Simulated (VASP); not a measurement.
# How U changes Sm

Aim: follow the moments and the gap of Sm as U grows. The start is a cell from a database of measured crystal structures.

Method: LDA, spin-polarised from an antiferromagnetic start; plane waves and PAW (Sm), in the first sound run; inputs show where later runs differ, in VASP 6.6.1.

Most raw output is cut from this account.

## 1. Set-up

Symmetry: P6_3/mmc, No. 194, hexagonal system. Conventional cell: a = 3.644 Å, b = 3.644 Å, c = 5.876 Å, α = 90.00°, β = 90.00°, γ = 120.00°. Nearest to Sm lie 12 Sm at 3.61 to 3.64 Å.

## 2. Series over U, start order AFM, U 0

U penalises partly filled orbitals; repeating the run over U shows how far moments and gap depend on it.

The input, INCAR:

```
SYSTEM = Sm
PREC = Accurate
ENCUT = 410
EDIFF = 1E-06
NELM = 150
ISMEAR = 0
SIGMA = 0.05
LREAL = .FALSE.
ALGO = Normal
GGA = CA
NBANDS = 23
ISPIN = 2
MAGMOM = 5 -5
LMAXMIX = 6
AMIX = 0.2
BMIX = 1E-04
AMIX_MAG = 0.8
BMIX_MAG = 1E-04
LORBIT = 11
LWAVE = .FALSE.
LCHARG = .FALSE.
KPAR = 2
NEDOS = 1200
LASPH = .TRUE.
```

The input, POSCAR:

```
Sm
1.0
    3.6440000000      0.0000000000      0.0000000000
   -1.8220000000      3.1557965714      0.0000000000
    0.0000000000      0.0000000000      5.8760000000
Sm
2
Direct
    0.6666666667      0.3333333333      0.7500000000
    0.3333333333      0.6666666667      0.2500000000
```

The input, KPOINTS:

```
Automatic mesh
0
Gamma
5 5 3
0 0 0
```

PAW data sets: Sm (PBE family, release 64).

Started as:

```console
$ mpirun -np 2 vasp_std
```

Elapsed: 29 s, on 2 MPI ranks of Intel Xeon Platinum 8488C (Sapphire Rapids), shared host; peak memory 0.31 GiB.

The magnetic state follows from one typed start and may not be the lowest. The k-mesh is coarse for a metal. Without U or exact exchange the f electrons of Sm come out too delocalised, which can shrink the cell and pin f bands at the Fermi level. The PAW data sets were made with PBE, a small mismatch for LDA.

This step gave:

| Quantity | Value |
| --- | --- |
| electronic cycles | 27 |
| electrons | 32 |
| free energy (TOTEN) | -18.75 eV |
| energy at zero smearing | -18.73 eV |
| Fermi energy | 2.748 eV |
| labelled metallic, from the levels on this mesh | yes |

Spin moment in the PAW sphere by atom:

```csv
atom,spin moment in the PAW sphere (μB)
Sm1,5.58
Sm2,-5.58
```

Energy at zero smearing: -18.73041 eV.

## 3. Series over U, start order fm, U 2

This step: LDA, DFT+U (Sm f 2 eV), spin-polarised from a ferromagnetic start; plane waves and PAW (Sm) (VASP 6.6.1).

INCAR, as its differences from that of step 2:

```diff
@@ -10,5 +10,12 @@
 GGA = CA
-NBANDS = 23
+NBANDS = 29
 ISPIN = 2
-MAGMOM = 5 -5
+MAGMOM = 5 5
+LDAU = .TRUE.
+LDAUTYPE = 2
+LDAUL = 3
+LDAUU = 2
+LDAUJ = 0
+LDAUPRINT = 1
+LASPH = .TRUE.
 LMAXMIX = 6
@@ -23,2 +30 @@
 NEDOS = 1200
-LASPH = .TRUE.
```

POSCAR is that of step 2.

KPOINTS is that of step 2.

Started as:

```console
$ mpirun -np 2 vasp_std
```

The job ended after 41 s (2 MPI ranks; peak memory 0.32 GiB).

DFT+U on an f shell has many metastable occupations, and no search among them was made.

Numbers from this step:

```
electronic cycles                                 : 32
free energy (TOTEN)                               : -17.44 eV
energy at zero smearing                           : -17.44 eV
Fermi energy                                      : 2.849 eV
moment of the cell, from the last line of the log : 12.43 μB
DOS at the Fermi level                            : 7.428 states/eV/cell
```

Spin moment in the PAW sphere by atom:

```csv
atom,spin moment in the PAW sphere (μB)
Sm1,5.64
Sm2,5.64
```

The density of states has structure finer than the step of the table below, so its rows give means over 0.5 eV, whole bins alone (the curve runs from -12.0 to 2.03 eV). Peaks (eV: height): total up -1.43: 19.8, -0.93: 22.7, -0.36: 6.72, 0.01: 7.19; total down -0.56: 3.67, 1.04: 3.45, 1.54: 2.65, 1.83: 2.60; Sm p up -0.36: 0.118, 0.80: 0.112, 1.58: 0.241, 1.87: 0.197; Sm p down -0.60: 0.122, 0.06: 0.115, 0.96: 0.143, 1.25: 0.144; Sm d up -0.36: 0.836, 1.37: 1.23, 1.50: 1.23, 1.87: 1.14.

Table of density of states by energy, zero at the Fermi level; means over each step; 7 of 8 lines; values in states/eV/cell:

```csv
energy (eV),total up,total down,Sm p up,Sm p down,Sm d up,Sm d down,Sm f up
-5.0,0,0,0,0,0,0,0
-4.5,0.0261,0,0,0,0,0,0
-4.0,5.0e-4,0,0,0,0,0,0
-3.5,0.213,0.0266,0.00593,0,0.00137,0,3.3e-5
-3.0,0.221,0.0404,0.00986,0.00105,0.00478,2.2e-4,5.6e-4
-2.5,0.142,0.173,0.00553,0.00545,0.00727,0.00103,3.6e-4
-2.0,0.805,0.321,0.0225,0.0153,0.114,0.00665,0.0416
-1.5,9.15,0.0714,0.0374,0.00150,0.261,0.00980,7.70
-1.0,11.8,0.968,0.0386,0.0355,0.305,0.123,10.4
-0.5,3.98,1.41,0.0687,0.0359,0.490,0.309,2.29
0.0,4.22,1.19,0.0576,0.0477,0.376,0.280,2.99
0.5,3.76,1.14,0.0656,0.0383,0.335,0.353,2.62
1.0,1.85,1.72,0.0435,0.0819,0.374,0.470,0.879
1.5,2.22,1.23,0.0831,0.0613,0.799,0.346,0.278
```

The density of states is cut at 2.0 eV, since the bands computed begin to run out above.

Energy at zero smearing: -17.43511 eV.

## 4. Series over U, start order AFM, U 2

This step: LDA, DFT+U (Sm f 2 eV), spin-polarised from an antiferromagnetic start; plane waves and PAW (Sm) (VASP 6.6.1).

INCAR, as its differences from that of step 3:

```diff
@@ -10,5 +10,5 @@
 GGA = CA
-NBANDS = 29
+NBANDS = 23
 ISPIN = 2
-MAGMOM = 5 5
+MAGMOM = 5 -5
 LDAU = .TRUE.
```

POSCAR is that of step 3.

KPOINTS is that of step 3.

Started as:

```console
$ mpirun -np 2 vasp_std
```

Wall time 88 s (2 MPI ranks); peak memory 0.33 GiB; 2.7 min of CPU time.

Spin moment in the PAW sphere by atom:

```csv
atom,spin moment in the PAW sphere (μB)
Sm1,5.57
Sm2,-5.57
```

EDIFF was met while the residual of the charge density, rms(c), still stood at 0.1, so the density had not settled and the numbers of this run are doubtful.

Energy at zero smearing: -17.38376 eV.

## 5. Series over U, start order fm, U 4

This step: LDA, DFT+U (Sm f 4 eV), spin-polarised from a ferromagnetic start; plane waves and PAW (Sm) (VASP 6.6.1).

INCAR, as its differences from that of step 4:

```diff
@@ -10,5 +10,5 @@
 GGA = CA
-NBANDS = 23
+NBANDS = 29
 ISPIN = 2
-MAGMOM = 5 -5
+MAGMOM = 5 5
 LDAU = .TRUE.
@@ -16,3 +16,3 @@
 LDAUL = 3
-LDAUU = 2
+LDAUU = 4
 LDAUJ = 0
```

POSCAR is that of step 4.

KPOINTS is that of step 4.

Started as:

```console
$ mpirun -np 2 vasp_std
```

Wall time 40 s (2 MPI ranks); peak memory 0.33 GiB; 66 s of CPU time.

The density of states is cut at 2.2 eV, since the bands computed begin to run out above.

Energy at zero smearing: -16.65753 eV.

## 6. Series over U, start order AFM, U 4

This step: LDA, DFT+U (Sm f 4 eV), spin-polarised from an antiferromagnetic start; plane waves and PAW (Sm) (VASP 6.6.1).

INCAR, as its differences from that of step 5:

```diff
@@ -12,3 +12,3 @@
 ISPIN = 2
-MAGMOM = 5 5
+MAGMOM = 5 -5
 LDAU = .TRUE.
```

POSCAR is that of step 5.

KPOINTS is that of step 5.

Started as:

```console
$ mpirun -np 2 vasp_std
```

Run time: 49 s. Hardware: 2 MPI ranks; peak memory 0.32 GiB.

Spin moment in the PAW sphere by atom:

```csv
atom,spin moment in the PAW sphere (μB)
Sm1,5.61
Sm2,-5.61
```

The density of states holds every band computed, so its fall toward the upper end of the range is no gap.

Energy at zero smearing: -16.33353 eV.

## 7. Series over U, start order fm, U 4 (run 2)

This step: LDA, DFT+U (Sm f 4 eV), spin-polarised from a ferromagnetic start; plane waves and PAW (Sm) (VASP 6.6.1).

INCAR, as its differences from that of step 6:

```diff
@@ -12,8 +12,8 @@
 ISPIN = 2
-MAGMOM = 5 -5
+MAGMOM = 5 5
 LDAU = .TRUE.
-LDAUTYPE = 2
+LDAUTYPE = 1
 LDAUL = 3
 LDAUU = 4
-LDAUJ = 0
+LDAUJ = 0.9
 LDAUPRINT = 1
```

POSCAR is that of step 6.

KPOINTS is that of step 6.

Started as:

```console
$ mpirun -np 2 vasp_std
```

Run time: 35 s. Hardware: 2 MPI ranks; peak memory 0.31 GiB.

Spin moment in the PAW sphere by atom:

```csv
atom,spin moment in the PAW sphere (μB)
Sm1,5.52
Sm2,5.52
```

The density of states is cut at 2.0 eV, since the bands computed begin to run out above.

Energy at zero smearing: -17.32032 eV.

## 8. Series over U, start order AFM, U 4 (run 2)

This step: LDA, DFT+U (Sm f 4 eV), spin-polarised from an antiferromagnetic start; plane waves and PAW (Sm) (VASP 6.6.1).

INCAR, as its differences from that of step 7:

```diff
@@ -10,5 +10,5 @@
 GGA = CA
-NBANDS = 29
+NBANDS = 23
 ISPIN = 2
-MAGMOM = 5 5
+MAGMOM = 5 -5
 LDAU = .TRUE.
```

POSCAR is that of step 7.

KPOINTS is that of step 7.

Started as:

```console
$ mpirun -np 2 vasp_std
```

Run time: 38 s. Hardware: 2 MPI ranks; peak memory 0.32 GiB; 63 s of CPU time.

Spin moment in the PAW sphere by atom:

```csv
atom,spin moment in the PAW sphere (μB)
Sm1,5.52
Sm2,-5.52
```

Energy at zero smearing: -17.27295 eV.

The run ends at a pressure of -0.41 GPa.

## 9. Series over U, start order AFM, U 5

This step: LDA, DFT+U (Sm f 5 eV), spin-polarised from an antiferromagnetic start; plane waves and PAW (Sm) (VASP 6.6.1).

INCAR, as its differences from that of step 8:

```diff
@@ -14,6 +14,6 @@
 LDAU = .TRUE.
-LDAUTYPE = 1
+LDAUTYPE = 2
 LDAUL = 3
-LDAUU = 4
-LDAUJ = 0.9
+LDAUU = 5
+LDAUJ = 0
 LDAUPRINT = 1
```

POSCAR is that of step 8.

KPOINTS is that of step 8.

Started as:

```console
$ mpirun -np 2 vasp_std
```

Wall time 34 s (2 MPI ranks); peak memory 0.32 GiB.

Spin moment in the PAW sphere by atom:

```csv
atom,spin moment in the PAW sphere (μB)
Sm1,5.70
Sm2,-5.70
```

Energy at zero smearing: -16.00448 eV.

The run ends at a pressure of 2.74 GPa.

## 10. Summary

This step: DFT+U series, LDA; plane waves and PAW (VASP 6.6.1).

No new run; the numbers come from the runs before.

Energies at different U are not comparable. U series, by row:

```csv
U (eV),J (eV),LDAUTYPE,start,energy (eV/atom),mean moment (μB),gap on the mesh (eV),pressure (GPa)
0,0,-,afm,-9.365,5.576,0,-2.203
2,0,2,fm,-8.718,5.638,0,-0.5466
2,0,2,afm,-8.692,5.573,0,-0.4676
4,0,2,fm,-8.329,5.687,0,0.5645
4,0,2,afm,-8.167,5.611,0,1.079
4,0.9,1,fm,-8.66,5.522,0,-0.6107
4,0.9,1,afm,-8.636,5.522,0,-0.411
5,0,2,afm,-8.002,5.699,0,2.742
```

## 11. Results

* U = 0 eV, J = 0 eV, afm start: mean size of the moments 5.58 μB
* U = 2 eV, J = 0 eV, fm start: mean size of the moments 5.64 μB
* U = 2 eV, J = 0 eV, afm start: mean size of the moments 5.57 μB
* U = 4 eV, J = 0 eV, fm start: mean size of the moments 5.69 μB
* U = 4 eV, J = 0 eV, afm start: mean size of the moments 5.61 μB
* U = 4 eV, J = 0.9 eV, fm start: mean size of the moments 5.52 μB
* U = 4 eV, J = 0.9 eV, afm start: mean size of the moments 5.52 μB
* U = 5 eV, J = 0 eV, afm start: mean size of the moments 5.70 μB

At U = 4 eV the two starts end 0.16 eV an atom apart. So large a difference can come from other orbital or spin states as well as from the order, so the rows below need not follow one state over U. In the runs at U = 2, J = 0 eV (afm) the charge density had not settled, so their rows mean little. For the ferromagnetic start without J, from U = 2 to 4 eV the mean moment goes from 5.64 to 5.69 μB, the cell stays metallic, and the pressure goes from -0.5 to 0.6 GPa. A jump between neighbouring rows can also mean that the runs ended in different spin or orbital states. U acts inside the PAW spheres, so the same number means something else in a code with other projectors.

## Going back: the electronic cycle stopped too early

The electronic cycle of the single point in step 9 ended like this:

```text
DAV:  43    -0.160071700168E+02   -0.55988E-04   -0.68336E-05  1792   0.100E-01    0.213E-01
DAV:  44    -0.160071986505E+02   -0.28634E-04   -0.58480E-06  1188   0.449E-02    0.196E-01
DAV:  45    -0.160071995498E+02   -0.89925E-06   -0.34242E-06   972   0.343E-02
```

It met EDIFF = 1e-06 eV while the density's residual, rms(c) in the last column, was still 0.02. EDIFF only tests the change in energy from one step to the next, and that can pause while the density is still moving.

The rerun has a tighter EDIFF. Changes to INCAR:

```diff
-EDIFF = 1E-06
+EDIFF = 1E-09
-NELM = 150
+NELM = 300
```

Started by `mpirun -np 2 vasp_std`, it ends with:

```text
DAV:  69    -0.160080039951E+02    0.10050E-08   -0.28179E-09  1014   0.208E-03    0.103E-03
DAV:  70    -0.160080039962E+02   -0.10414E-08   -0.80400E-10   764   0.989E-04    0.921E-04
DAV:  71    -0.160080039960E+02    0.19099E-09   -0.31980E-10   656   0.782E-04
   1 F= -.16008004E+02 E0= -.16005391E+02  d E =-.522696E-02  mag=    -0.0000
```

The runs side by side:

| run | EDIFF (eV) | last rms(c) | energy (eV) | pressure (GPa) | largest atomic moment (μB) | wall time |
| --- | --- | --- | --- | --- | --- | --- |
| first run | 1e-06 | 2.0e-02 | -16.0045 | 2.74 | 5.699 | 34 s |
| the same again | 1e-06 | 1.5e-02 | -16.0054 | 1.78 | 5.683 | 56 s |
| test | 1e-08 | 1.8e-04 | -16.0054 | 1.89 | 5.683 | 78 s |
| rerun | 1e-09 | 9.2e-05 | -16.0054 | 1.89 | 5.683 | 74 s |

The last step of the series changes these results by at most 0.0001 eV, 0.01 GPa and 0.001 μB, which is about how well the rerun is converged in this setting. The first run was on 2 MPI ranks of Intel Xeon Platinum 8488C (Sapphire Rapids), shared host. The new runs used another build of VASP 6.6.1, on 2 MPI ranks of AMD EPYC (Zen 4) in a virtual machine, shared host.

The pressure goes from 2.74 to 1.89 GPa. The new values replace the first ones. The other numbers above are still those of the first settings.

[Lines on the potential files, build, host, timing and source positions are cut from VASP's logs without a mark.]

[Logs are printed without paths, hosts, clocks, repeated set-up lines and the standing remarks that a program may print on its own settings, such as how far it seeks lower states.]

[Hosts, paths, dates, database ids (printed as entryN), source tags and the programs' standing remarks are cut or masked in the printed files.]

[In band tables of VASP the shares of atoms and orbitals are scaled to a sum of 1 inside the atoms' spheres.]

[Runs that stopped without an error message from VASP are left out.]
